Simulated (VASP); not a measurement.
# BN: the relaxed cell at several levels, part 3 of 3

Aim: relax BN at several levels and hold each cell against experiment. LASPH is on for some levels and off for others; the table marks which. The start is a cell from a database of measured crystal structures.

VASP 6.6.1, plane waves and PAW; the level of theory is named at each step.

So far. Step 3 (Relaxation with LDA): It ends at 8.633 Å³/atom, -3.7 % from the start, with 0.03 GPa left. The conventional cell has a = 2.492 and c = 6.423 Å. Step 4 (Relaxation with r2SCAN): It ends at 9.192 Å³/atom, +2.5 % from the start, with 0.09 GPa left. The conventional cell has a = 2.502 and c = 6.780 Å.

The database entry behind the starting cell differs from later determinations by our own check (about 0.3 % short, minor phase), so it need not match the best structure at ambient conditions.

## 5. Relaxation with PBE + D3(BJ)

This step: PBE with D3(BJ); plane waves and PAW (B, N) (VASP 6.6.1).

A dispersion term adds the long-range attraction that semilocal functionals lack. D3 with Becke-Johnson damping keeps a finite attraction at short range.

INCAR

```
SYSTEM = BN
PREC = Accurate
ENCUT = 560
EDIFF = 1E-06
NELM = 100
ISMEAR = -1
SIGMA = 0.05
LREAL = .FALSE.
ALGO = Normal
GGA = PE
IVDW = 12
NBANDS = 14
LORBIT = 11
LWAVE = .FALSE.
LCHARG = .FALSE.
KPAR = 2
IBRION = 2
NSW = 60
ISIF = 3
EDIFFG = -0.01
```

POSCAR

```
BN
1.0
    2.4982400000      0.0000000000      0.0000000000
   -1.2491200000      2.1635393048      0.0000000000
    0.0000000000      0.0000000000      6.6357000000
B N
2 2
Direct
    0.3333333333      0.6666666667      0.2500000000
    0.6666666667      0.3333333333      0.7500000000
    0.3333333333      0.6666666667      0.7500000000
    0.6666666667      0.3333333333      0.2500000000
```

KPOINTS

```
Automatic mesh
0
Gamma
10 10 4
0 0 0
```

Potentials, in the order of the species: B and N (PBE family, release 64).

On the command line:

```console
$ mpirun -np 2 vasp_std
```

Output:

```text
[... set-up lines as in an earlier step ...]
 entering main loop
       N       E                     dE             d eps       ncg     rms          rms(c)
[... 13 cycles as in an earlier step ...]
   1 F= -.35710344E+02 E0= -.35710344E+02  d E =-.357103E+02
[...]
2 F= -.35702559E+02 E0= -.35702559E+02  d E =0.778541E-02
[...]
3 F= -.35713258E+02 E0= -.35713258E+02  d E =-.291408E-02
[...]
4 F= -.35713258E+02 E0= -.35713258E+02  d E =-.291373E-02
[...]
5 F= -.35713286E+02 E0= -.35713286E+02  d E =-.279201E-04
[...]
6 F= -.35713359E+02 E0= -.35713359E+02  d E =-.101057E-03
[...]
reached required accuracy - stopping structural energy minimisation
```

Elapsed: 18 s, on 2 MPI ranks of Intel Xeon 6975P-C (Granite Rapids), shared host; peak memory 0.32 GiB; 35 s of CPU time.

From OUTCAR (step 5):

```text
 Edisp (eV)   -0.56432

 Edisp (eV)   -0.56542

  Total       0.01321     0.01321    -0.03750     0.00000     0.00000     0.00000
  in kB       0.58746     0.58746    -1.66787     0.00000     0.00000     0.00000
  external pressure =       -0.16 kB  Pullay stress =        0.00 kB

 POSITION                                       TOTAL-FORCE (eV/Angst)
 -----------------------------------------------------------------------------------
     -0.00000      1.44729      1.65504        -0.000000     -0.000000      0.000000
      1.25339      0.72365      4.96512         0.000000      0.000000      0.000000
     -0.00000      1.44729      4.96512        -0.000000     -0.000000      0.000000
      1.25339      0.72365      1.65504         0.000000      0.000000      0.000000
 -----------------------------------------------------------------------------------
    total drift:                                0.000000     -0.000000      0.000000

  FREE ENERGIE OF THE ION-ELECTRON SYSTEM (eV)
  ---------------------------------------------------
  free  energy   TOTEN  =       -35.7133587198 eV

  energy  without entropy=      -35.7133587197  energy(sigma->0) =      -35.71335872

[... 2 parts as in an earlier step ...]

[... 2 further parts left out ...]
[key lines of the parts left out:]
E-fermi :   3.3333
```

Step by step:

```
step  energy less that of the first step (eV)  largest force (eV/Å)  pressure (GPa)  volume (Å³)
   1                                   0.0000                0.0000            2.44        35.87
   2                                   0.0078                0.0000           -4.74        36.58
   3                                  -0.0029                0.0000           -0.08        36.11
   4                                  -0.0029                0.0000           -0.06        36.10
   5                                  -0.0029                0.0000           -0.06        36.08
   6                                  -0.0030                0.0000           -0.02        36.03
```

```
conventional cell, symmetrised  before  after  change
                         a (Å)   2.498  2.507  +0.3 %
                         b (Å)   2.498  2.507  +0.3 %
                         c (Å)   6.636  6.620  -0.2 %
              volume (Å³/atom)    8.97   9.01  +0.4 %
```

The relaxed structure:

```
B N
1.0
     2.50678    0.00000    0.00000
    -1.25339    2.17094    0.00000
     0.00000    0.00000    6.62016
B N
2 2
Cartesian
  0.0000 1.4473 1.6550
  1.2534 0.7236 4.9651
  0.0000 1.4473 4.9651
  1.2534 0.7236 1.6550
```

It ends at 9.007 Å³/atom, +0.4 % from the start, with -0.02 GPa left. The conventional cell has a = 2.507 and c = 6.620 Å. Against plain PBE, the dispersion term moves a by -0.2 % and c by -11.0 %.

## 6. The cells as a table

This step: relaxed cells at several levels; plane waves and PAW (VASP 6.6.1).

No new run; the numbers come from the runs before.

Lengths are those of the conventional cell; cost is the wall time of each run, as given at its step, times its ranks, without the set-up around it; LASPH differs between rows, which moves results and costs too. Results by level, by row:

```
       level  volume (Å³/atom)  change from the start (%)  a (Å)  c (Å)  cost (core minutes)  LASPH
         PBE             10.16                       13.4  2.512  7.437                  0.9    off
         LDA              8.63                       -3.7  2.492  6.423                0.733    off
      r2SCAN              9.19                        2.5  2.502   6.78                 2.97     on
PBE + D3(BJ)              9.01                        0.4  2.507   6.62                0.607    off
```

## 7. Outcome

```json
{
  "volume, PBE": "10.16 Å³/atom",
  "volume, LDA": "8.633 Å³/atom",
  "volume, r2SCAN": "9.192 Å³/atom",
  "volume, PBE + D3(BJ)": "9.007 Å³/atom"
}
```

**Reading.** For BN the levels give volumes between 8.633 Å³/atom (LDA) and 10.16 Å³/atom (PBE), a spread of 17.7 %, while the cost of the finished runs spans a factor of 4.9. Within 1 % of experiment on every length: PBE + D3(BJ). The nearest, PBE + D3(BJ), is among the cheap ones. Thermal and zero-point expansion, often some tenths of a per cent in length, bear on this order: with the measured lengths lowered by an assumed 0.4 % the nearest is still PBE + D3(BJ). The costs hold the number of ionic steps as well as the price of the functional. Adding D3(BJ) to PBE changes the volume by -11.4 % (a by -0.2 % and c by -11.0 %). The bonds form layers, and the correction acts mostly on one axis: the spacing that dispersion holds. Within 0.02 Å all end in space group P6_3/mmc; the runs can't lower the symmetry of the start. LASPH is on for some levels and off for others, so differences between them are not the functional's alone. Each is a single relaxation on the plane waves of the start cell, so larger changes of volume carry a basis-set error that was not tested here.

Computed beside measured:

| quantity | measured | PBE | LDA | r2SCAN | PBE + D3(BJ) |
| --- | --- | --- | --- | --- | --- |
| lattice constant a (Å) | 2.5069 | 2.512 (+0.2 %) | 2.492 (-0.6 %) | 2.502 (-0.2 %) | 2.507 (-0.0 %) |
| lattice constant c (Å) | 6.6706 | 7.437 (+11.5 %) | 6.423 (-3.7 %) | 6.780 (+1.6 %) | 6.620 (-0.8 %) |

Measured values from arxiv:2307.07533 (2023).

How well it matches: For the lattice constant a, of the levels listed nearest comes PBE + D3(BJ) (-0.0 %, good agreement) and farthest LDA (-0.6 %, good agreement). For the lattice constant c, of the levels listed nearest comes PBE + D3(BJ) (-0.8 %, good agreement) and farthest PBE (+11.5 %, a clear miss). The grades are ours: good and fair within 0.7 and 1.5 % for the lattice constant a and 0.8 and 2 % for the lattice constant c. Zero-point motion and thermal expansion (measured at up to 300 K) are not in the computed lattice constants.

## A fault in the set-up: a relaxation that stopped too early

The cell relaxation in step 5 has EDIFFG = -0.01. For the cell, VASP tests the stress times the volume of an atom against that number, which here lets about 0.18 GPa pass. The run ended with 0.167 GPa left in one direction. In a stiff crystal that is harmless, but the layers here are so weakly bound that it can leave their spacing well off.

Below, "first run" is the cell relaxation in step 5. The reruns start where that run ended, with tighter thresholds, first at the same cutoff and then with the cutoff raised. Each is started again from its own end until its cell changes by under 0.1 %. Changes from the first run's INCAR to the rerun's:

```diff
-ENCUT = 560
+ENCUT = 780
-EDIFF = 1E-06
+EDIFF = 1E-09
-NSW = 60
+NSW = 80
-EDIFFG = -0.01
+EDIFFG = -5E-04
+NELMIN = 8
```

Started by `mpirun -np 2 vasp_std`, the last run ends with:

```text
DAV:  15    -0.351609691381E+02   -0.91677E-09   -0.10009E-08  1550   0.917E-04    0.208E-04
DAV:  16    -0.351609691411E+02   -0.30093E-08   -0.51224E-10  1014   0.227E-04    0.352E-05
DAV:  17    -0.351609691408E+02    0.28399E-09   -0.14522E-10   804   0.103E-04
   1 F= -.35729690E+02 E0= -.35729690E+02  d E =-.357297E+02
 curvature:   0.00 expect dE= 0.000E+00 dE for cont linesearch  0.000E+00
 trial: gam= 0.00000 g(F)=  0.601E-46 g(S)=  0.759E-07 ort = 0.000E+00 (trialstep = 0.100E+01)
 search vector abs. value=  0.760E-07
 reached required accuracy - stopping structural energy minimisation
```

The runs side by side (lattice constants are those of the conventional cell):

| run | EDIFF (eV) | EDIFFG | ENCUT (eV) | largest stress left (GPa) | volume (Å³/atom) | lattice constant a (Å) | lattice constant c (Å) | wall time |
| --- | --- | --- | --- | --- | --- | --- | --- | --- |
| first run | 1e-06 | -0.01 | 560 | 0.167 | 9.007 | 2.507 | 6.620 | 18 s on 2 ranks |
| the same again | 1e-06 | -0.01 | 560 | 0.167 | 9.007 | 2.507 | 6.620 | 16 s on 2 ranks |
| test | 1e-09 | -0.0005 | 560 | 0.008 | 8.949 | 2.507 | 6.578 | 56 s on 2 ranks, 2 runs |
| rerun | 1e-09 | -0.0005 | 780 | 0.008 | 8.964 | 2.507 | 6.587 | 91 s on 2 ranks, 2 runs |

The last two rows agree within 0.010 Å and 0.015 Å³/atom, so the tabulated values have converged to about that. The first run was on 2 MPI ranks of Intel Xeon 6975P-C (Granite Rapids), shared host. The later ones used another build of VASP 6.6.1, on AMD EPYC (Zen 3 and Zen 4) in virtual machines on shared hosts, so their times compare only roughly.

The lattice constant c goes from 6.620 to 6.587 Å (-0.5 %). The tighter thresholds and fresh starts alone take the lattice constant c to 6.578 Å, and the higher cutoff from there to 6.587 Å. These values replace that run's, also where it is compared with anything else. Any other relaxation in this study with the same settings may be off in the same way. Other numbers and conclusions above that rest on the first settings weren't redone in this section, and may shift too.

[Lines on the potential files, build, host, timing and source positions are cut from VASP's logs without a mark.]

[Logs are printed without paths, hosts, clocks, repeated set-up lines and the standing remarks that a program may print on its own settings, such as how far it seeks lower states.]

[Hosts, paths, dates, database ids (printed as entryN), source tags and the programs' standing remarks are cut or masked in the printed files.]

[In band tables of VASP the shares of atoms and orbitals are scaled to a sum of 1 inside the atoms' spheres.]
